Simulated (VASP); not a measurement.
# MgO (P6_3/mmc) in VASP: settings compared

The runs below take MgO through single point, relaxation of cell and atoms, with LDA, PBEsol.

Program: VASP 6.6.1. These are calculated values, not measurements. Logs are shortened: lines on timing, memory, paths and dates and some standing lists are left out, and cuts for length are marked.

### 1 The cell of the first run

It takes space group P6_3/mmc (No. 194, hexagonal). Conventional cell: a = 3.451 Å, b = 3.451 Å, c = 4.138 Å, α = 90.00°, β = 90.00°, γ = 120.00°. Within 2.6 Å of Mg (site symmetry -6m2) lie 5 O at 1.99 to 2.07 Å. O (site symmetry -6m2) has 5 Mg at 1.99 to 2.07 Å within 2.6 Å.

### 2 Single point, LDA

The input, INCAR:

```
SYSTEM = MgO
PREC = Accurate ; ENCUT = 600
EDIFF = 1E-6 ; ISMEAR = -1
SIGMA = 0.02 ; LREAL = .False.
LASPH = .True. ; NELM = 120
ALGO = Normal ; ISIF = 2
LWAVE = .False. ; LCHARG = .False.
GGA = CA ; NBANDS = 24
GGA_COMPAT = .False.
```

The input, KPOINTS:

```
regular mesh
0
Gamma
  12 12 6
  0 0 0
```

The input, POSCAR:

```
MgO
1.0
    3.4511497195      0.0000000000      0.0000000000
   -1.7255748598      2.9887833293      0.0000000000
    0.0000000000      0.0000000000      4.1376089274
Mg O
2 2
Direct
    0.3333333333      0.6666666667      0.2500000000
    0.6666666667      0.3333333333      0.7500000000
    0.6666666667      0.3333333333      0.2500000000
    0.3333333333      0.6666666667      0.7500000000
```

Potentials or basis: VASP PAW LDA potentials, release 64 (Mg_sv, O).

Command:

```console
> cat potpaw_LDA.64/Mg_sv/POTCAR potpaw_LDA.64/O/POTCAR > POTCAR
> mpirun -np 1 vasp_std > vasp.out
```

OUTCAR:

```text
SYSTEM = MgO
   PREC = Accurate
   ENCUT = 600
   EDIFF = 1E-6
   ISMEAR = -1
   LREAL = .False.
   LASPH = .True.
   NELM = 120
   ISIF = 2
   GGA = CA

 ion  position               nearest neighbor table
   1  0.333  0.667  0.250-   3 1.99   3 1.99   3 1.99   4 2.07   4 2.07
   2  0.667  0.333  0.750-   4 1.99   4 1.99   4 1.99   3 2.07   3 2.07
   3  0.667  0.333  0.250-   1 1.99   1 1.99   1 1.99   2 2.07   2 2.07
   4  0.333  0.667  0.750-   2 1.99   2 1.99   2 1.99   1 2.07   1 2.07

  LATTYP: Found a hexagonal cell.
 ALAT       =     3.4511497195
 C/A-ratio  =     1.1989073972

  Lattice vectors:

 A1 = (   3.4511497195,   0.0000000000,   0.0000000000)
 A2 = (  -1.7255748598,   2.9887833293,   0.0000000000)
 A3 = (   0.0000000000,   0.0000000000,   4.1376089274)

Analysis of symmetry for initial positions (statically):
=====================================================================
 Subroutine PRICEL returns:
 Original cell was already a primitive cell.

 Routine SETGRP: Setting up the symmetry group for a
 hexagonal supercell.

 Subroutine GETGRP returns: Found 24 space group operations
 (whereof 12 operations were pure point group operations)
 out of a pool of 24 trial point group operations.

The static configuration has the point symmetry D_3d.
 The point group associated with its full space group is D_6h.

Analysis of symmetry for dynamics (positions and initial velocities):
=====================================================================
 Subroutine PRICEL returns:
 Original cell was already a primitive cell.

 Routine SETGRP: Setting up the symmetry group for a
 hexagonal supercell.

 Subroutine GETGRP returns: Found 24 space group operations
 (whereof 12 operations were pure point group operations)
 out of a pool of 24 trial point group operations.

The dynamic configuration has the point symmetry D_3d.
 The point group associated with its full space group is D_6h.

 Subroutine INISYM returns: Found 24 space group operations
 (whereof 12 operations are pure point group operations),
 and found     1 'primitive' translations

----------------------------------------------------------------------------------------

                                     Primitive cell

  volume of cell :      42.6784

  direct lattice vectors                    reciprocal lattice vectors
     3.451149720  0.000000000  0.000000000     0.289758510  0.167292154  0.000000000
    -1.725574860  2.988783329  0.000000000     0.000000000  0.334584307  0.000000000
     0.000000000  0.000000000  4.137608927     0.000000000  0.000000000  0.241685480

  length of vectors
     3.451149720  3.451149719  4.137608927     0.334584307  0.334584307  0.241685480

  position of ions in fractional coordinates (direct lattice)
     0.333333333  0.666666667  0.250000000
     0.666666667  0.333333333  0.750000000
     0.666666667  0.333333333  0.250000000
     0.333333333  0.666666667  0.750000000

  ion indices of the primitive-cell ions
   primitive index   ion index
                 1           1
                 2           2
                 3           3
                 4           4

----------------------------------------------------------------------------------------

 KPOINTS: regular mesh

Automatic generation of k-mesh.
 Grid dimensions read from file:
 generate k-points for:   12   12    6

 Generating k-lattice:

  Cartesian coordinates                     Fractional coordinates (reciprocal lattice)
     0.024146542  0.013941013  0.000000000     0.083333333 -0.000000000  0.000000000
     0.000000000  0.027882026  0.000000000     0.000000000  0.083333333  0.000000000
     0.000000000  0.000000000  0.040280913     0.000000000  0.000000000  0.166666667

  Length of vectors
     0.027882026  0.027882026  0.040280913

  Shift w.r.t. Gamma in fractional coordinates (k-lattice)
     0.000000000  0.000000000  0.000000000

 Subroutine IBZKPT returns following result:
 ===========================================

 Found     76 irreducible k-points:

 Following reciprocal coordinates:
            Coordinates               Weight
  0.000000  0.000000  0.000000      1.000000
  0.083333  0.000000  0.000000      6.000000
  0.166667  0.000000  0.000000      6.000000
  0.250000  0.000000  0.000000      6.000000
  0.333333 -0.000000  0.000000      6.000000
  0.416667  0.000000  0.000000      6.000000
[... 16 lines left out ...]
  0.250000  0.000000  0.166667     12.000000
  0.333333 -0.000000  0.166667     12.000000
 [... further k-points ...]
   k-points           NKPTS =     76   k-points in BZ     NKDIM =     76   number of bands    NBANDS=     24
   number of dos      NEDOS =    301   number of ions     NIONS =      4
   total plane-waves  NPLWV =  28224
   dimension x,y,z NGX =    28 NGY =   28 NGZ =   36
   dimension x,y,z NGXF=    56 NGYF=   56 NGZF=   72
   ions per type =               2   2
   NGX,Y,Z   is equivalent  to a cutoff of  13.49, 13.49, 14.46 a.u.
   NGXF,Y,Z  is equivalent  to a cutoff of  26.98, 26.98, 28.93 a.u.
 SYSTEM =  MgO
   PREC   = accura    normal or accurate (medium, high low for compatibility)
   ISTART =      0    job   : 0-new  1-cont  2-samecut
   ICHARG =      2    charge: 1-file 2-atom 10-const
   ISPIN  =      1    spin polarized calculation?
   LNONCOLLINEAR =      F non collinear calculations
   LSORBIT =      F    spin-orbit coupling
   LASPH  =      T    aspherical Exc in radial PAW
   ENCUT  =  600.0 eV  44.10 Ry    6.64 a.u.   6.89  6.89  8.26*2*pi/ulx,y,z
   NELM   =    120;   NELMIN=  2; NELMDL= -5     # of ELM steps
   EDIFF  = 0.1E-05   stopping-criterion for ELM
   LREAL  =      F    real-space projection
   EDIFFG = 0.1E-04   stopping-criterion for IOM
   NSW    =      0    number of steps for IOM
   IBRION =     -1    ionic relax: 0-MD 1-quasi-New 2-CG
   NFREE  =      0    steps in history (QN), initial steepest desc. (CG)
   ISIF   =      2    stress and relaxation
   ISYM   =      2    0-nonsym 1-usesym 2-fastsym
   POTIM  = 0.5000    time-step for ionic-motion
   TEBEG  =    0.0;   TEEND  =   0.0 temperature during run
   PSTRESS=    0.0 pullay stress
   NELECT =      32.0000    total number of electrons
   NUPDOWN=      -1.0000    fix difference up-down
   EMIN   =  10.00;   EMAX   =-10.00  energy-range for DOS
   EFERMI =   0.00;   METHOD = LEGACY
   ISMEAR =    -1;   SIGMA  =   0.02  broadening in eV -4-tet -1-fermi 0-gaus
   EFERMI_NEDOS =   21; number of points for ismear=-14 and -15
   IALGO  =     38    algorithm
   IMIX   =      4    mixing-type and parameters
     AMIX     =   0.40;   BMIX     =  1.00
     AMIX_MAG =   1.60;   BMIX_MAG =  1.00
  volume/ion in A,a.u.               =      10.67        72.00
  Fermi-wavevector in a.u.,A,eV,Ry     =   1.487267  2.810527 30.095584  2.211963
  Thomas-Fermi vector in A             =   2.600449
   LORBIT       =      0    0 simple, 1 ext, 2 COOP (PROOUT), +10 PAW based schemes
   GGA     = CA    functional components
   LHFCALC =     F    Hartree Fock is set to
   AEXX    =    0.0000 exact exchange contribution
   IVDW    =     0    specifies the selected vdW correction
   LEPSILON=     F    determine dielectric tensor
   LRPA    =     F    only Hartree local field effects (RPA)
 non-spin polarized calculation
  energy-cutoff  :      600.00
  volume of cell :       42.68
 maximum number of plane-waves:      1443
 NGX is ok and might be reduce to    28
   NGX = 13   NGY = 13   NGZ = 17

 number of electron      32.0000000 magnetization

 Free energy of the ion-electron system (eV)
  ---------------------------------------------------
  ext. energy  EPLUGINS =         0.00000000
  ---------------------------------------------------
  free energy    TOTEN  =       -26.17226467 eV

  energy without entropy =      -26.17226467  energy(sigma->0) =      -26.17226467

 E-fermi :   2.2749     XC(G=0): -11.0362

 val. band max:        1.6257511168   @ k =   0.0000   0.0000   0.0000
 cond. band min:       5.1251338870   @ k =   0.0000   0.0000   0.0000
 fundamental gap:      3.4993827702
 Fermi energy:         2.2748702251

 k-point     1 :       0.0000    0.0000    0.0000
  band No.  band energies     occupation
      1     -69.5755      2.00000
      2     -69.5597      2.00000
      3     -37.1185      2.00000
      4     -37.0925      2.00000
      5     -37.0925      2.00000
      6     -37.0603      2.00000
[... 16 lines left out ...]
     23      17.1418      0.00000
     24      17.3080      0.00000

 k-point     2 :       0.0833    0.0000    0.0000
  band No.  band energies     occupation
      1     -69.5754      2.00000
      2     -69.5599      2.00000
      3     -37.1170      2.00000
      4     -37.0936      2.00000
      5     -37.0932      2.00000
      6     -37.0620      2.00000
[... 16 lines left out ...]
     23      16.8185      0.00000
     24      17.0018      0.00000

 k-point     3 :       0.1667    0.0000    0.0000
  band No.  band energies     occupation
      1     -69.5745      2.00000
      2     -69.5605      2.00000
      3     -37.1128      2.00000
      4     -37.0966      2.00000
      5     -37.0953      2.00000
      6     -37.0666      2.00000
[... 16 lines left out ...]
     23      16.3016      0.00000
     24      16.3946      0.00000

 k-point     4 :       0.2500    0.0000    0.0000
  band No.  band energies     occupation
      1     -69.5732      2.00000
      2     -69.5611      2.00000
      3     -37.1062      2.00000
      4     -37.1004      2.00000
      5     -37.0979      2.00000
      6     -37.0729      2.00000
[... 16 lines left out ...]
     23      15.5418      0.00000
     24      16.2716      0.00000

 k-point     5 :       0.3333   -0.0000    0.0000
  band No.  band energies     occupation
      1     -69.5716      2.00000
      2     -69.5622      2.00000
      3     -37.1045      2.00000
      4     -37.1004      2.00000
      5     -37.0982      2.00000
      6     -37.0791      2.00000
[... 451 lines left out ...]
 k-point    22 :       0.1667    0.0000    0.1667
  band No.  band energies     occupation
      1     -69.5735      2.00000
      2     -69.5613      2.00000
      3     -37.1137      2.00000
      4     -37.0929      2.00000
      5     -37.0890      2.00000
      6     -37.0719      2.00000
[... 16 lines left out ...]
     23      16.1210      0.00000
     24      16.9430      0.00000

 k-point    23 :       0.2500    0.0000    0.1667
  band No.  band energies     occupation
      1     -69.5724      2.00000
      2     -69.5620      2.00000
      3     -37.1152      2.00000
      4     -37.0953      2.00000
      5     -37.0866      2.00000
      6     -37.0799      2.00000
[... 16 lines left out ...]
     23      16.0700      0.00000
     24      16.3214      0.00000

 k-point    24 :       0.3333   -0.0000    0.1667
  band No.  band energies     occupation
      1     -69.5709      2.00000
      2     -69.5629      2.00000
      3     -37.1171      2.00000
      4     -37.0976      2.00000
      5     -37.0901      2.00000
      6     -37.0800      2.00000
[... 16 lines left out ...]
     23      15.8368      0.00000
     24      16.1677      0.00000

 [... further k-points ...]
[... 5 lines left out ...]
  --------------------------------------------------------------------------------------
  -------------------------------------------------------------------------------------
  Total        0.0927596      0.0927596      0.1016187     -0.0000000      0.0000000      0.0000000
  in kB        3.4822651      3.4822651      3.8148414     -0.0000000      0.0000000      0.0000000
  external PRESSURE =       3.5931239 kB  Pullay stress =       0.0000000 kB

 VOLUME and BASIS-vectors are now :
 -----------------------------------------------------------------------------
  energy-cutoff  :      600.00
  volume of cell :       42.68
      direct lattice vectors                 reciprocal lattice vectors
     3.451149720  0.000000000  0.000000000     0.289758510  0.167292154  0.000000000
    -1.725574860  2.988783329  0.000000000     0.000000000  0.334584307  0.000000000
     0.000000000  0.000000000  4.137608927     0.000000000  0.000000000  0.241685480

 POSITION                                       TOTAL-FORCE (eV/Angst)
 -----------------------------------------------------------------------------------
     -0.00000      1.99252      1.03440        -0.000000     -0.000000      0.000000
      1.72557      0.99626      3.10321         0.000000      0.000000      0.000000
      1.72557      0.99626      1.03440        -0.000000      0.000000      0.000000
     -0.00000      1.99252      3.10321        -0.000000     -0.000000      0.000000
 -----------------------------------------------------------------------------------
    total drift:                                0.000000     -0.000000      0.000000

  FREE ENERGIE OF THE ION-ELECTRON SYSTEM (eV)
  ---------------------------------------------------
  free  energy   TOTEN  =       -26.1722646662 eV

  energy  without entropy=      -26.1722646662  energy(sigma->0) =      -26.17226467
```

It took 36 s on 1 thread of Intel Xeon 6975P-C (Granite Rapids), shared host; peak memory 0.2 GiB.

Results:

| Property | Result |
| --- | --- |
| Free energy | -26.1723 eV |
| Pressure | 0.4 GPa |
| Band gap on the k mesh | 3.50 eV, direct |

Caveat: the cutoff is under 1.25 times the usual one of these potentials, so pressure, stress and relaxed cells hold a basis-set (Pulay) error. A k mesh can miss the band edges.

### 3 Relaxation of cell and atoms, PBEsol

This run uses another cell than the first one, of 11.37 Å³/atom, 1.066 times its volume.

The input, INCAR:

```
PREC = Accurate
ENCUT = 600
EDIFF = 1E-6
ISMEAR = -1
SIGMA = 0.02
LREAL = F
LASPH = T
NELM = 100
ALGO = Normal
ISIF = 3
LWAVE = F
LCHARG = F
GGA = PS
IBRION = 2
NSW = 80
EDIFFG = -0.005
```

The input, KPOINTS:

```
regular mesh
0
Gamma
  12 12 6
```

The input, POSCAR:

```
MgO
1.0
    3.5206003937      0.0000000000      0.0000000000
   -1.7603001969      3.0489293775      0.0000000000
    0.0000000000      0.0000000000      4.2385932949
Mg O
2 2
Direct
    0.3333333333      0.6666666667      0.2500000000
    0.6666666667      0.3333333333      0.7500000000
    0.6666666667      0.3333333333      0.2500000000
    0.3333333333      0.6666666667      0.7500000000
```

Potentials or basis: VASP PAW PBE potentials, release 64 (Mg, O).

Command:

```console
> cat potpaw_PBE.64/Mg/POTCAR potpaw_PBE.64/O/POTCAR > POTCAR
> mpirun -np 1 vasp_std > vasp.out
```

Run time: 1.7 min. Hardware: 1 thread of Intel Xeon Platinum 8375C at 2.90GHz (Ice Lake), shared host; peak memory 0.21 GiB.

The run converged. Its results:

```yaml
Free_energy: -24.7674 eV
Relaxed_volume: 11.05 Å³/atom
Relaxed_cell: a = 3.490 Å, b = 3.490 Å, c = 4.188 Å, α = 90.00°, β = 90.00°, γ = 120.00°
Space_group_after_relaxing_to_0.05_Å: P6_3/mmc (No. 194)
Energy_gained_by_relaxing: 4.1 meV/atom
Ionic_steps: 6
Pressure_after_relaxing: -0.1 GPa
Band_gap_on_the_k_mesh: 3.29 eV, direct
```

Step by step:
| step | energy change (eV) | largest force (eV/Å) | pressure (GPa) | volume (Å³) |
| --- | --- | --- | --- | --- |
| 1 | 0.0000 | 0.0000 | -3.73 | 45.50 |
| 2 | -0.0149 | 0.0000 | 1.19 | 43.78 |
| 3 | -0.0162 | 0.0000 | 0.01 | 44.15 |
| 4 | -0.0162 | 0.0000 | -0.07 | 44.18 |
| 5 | -0.0163 | 0.0000 | -0.07 | 44.18 |
| 6 | -0.0163 | 0.0000 | -0.07 | 44.18 |

Final structure:
```
Mg O
1.0
     3.49018    0.00000    0.00000
    -1.74509    3.02258    0.00000
     0.00000    0.00000    4.18824
Mg O
2 2
Direct
  0.33333 0.66667 0.25000
  0.66667 0.33333 0.75000
  0.66667 0.33333 0.25000
  0.33333 0.66667 0.75000
```

Levels at points of the mesh, in eV from the valence-band top:
```
           k point  band 5  band 6  band 7  band 8  band 9  band 10  band 11  band 12
(0.00, 0.00, 0.00)   -1.75   -0.81   -0.81    0.00    3.29     9.35    12.06    12.39
(0.50, 0.00, 0.00)   -2.36   -1.98   -1.31   -0.53    6.83     8.96     9.66    11.99
(0.00, 0.00, 0.50)   -1.30   -1.30   -1.30   -1.30    6.33     6.33    12.75    12.75
(0.50, 0.00, 0.50)   -1.55   -1.55   -0.83   -0.83    7.16     7.16    11.83    11.83
```

Caveat: the PAW data sets were made with another functional, which shifts forces and pressure a little. Expect the measured gap to be larger: semilocal functionals such as PBEsol lack the derivative discontinuity.

Refining the calculation:

A setting needs another look in one of the VASP runs behind these results (MgO, LDA, 12×12×6 mesh, Mg_sv). ENCUT = 600 eV leaves little margin over the default cutoff (ENMAX) of the Mg_sv potential. An incomplete basis shows most in the stress, where it acts as a false pressure (Pulay stress), and so also in a relaxed cell. The usual choice for stresses is about 1.3 times the largest ENMAX.

So the calculation was run again with this line in the INCAR, all else as before:

```
ENCUT = 650
```

|  | first run | second run |
| --- | --- | --- |
| pressure (GPa) | 0.36 | 0.03 |
| gap on the k mesh (eV) | 3.50 | 3.50 |

With the change the pressure falls by 0.33 GPa. As far as this setting goes, the second run's values are the better ones. The other settings and the input cell are as before, and weren't tested.

Both runs used VASP 6.6.1, the later one in a build with local bug fixes that don't change this comparison. The second took 64 s on one core of an Intel Xeon Platinum 8375C, on a shared host.
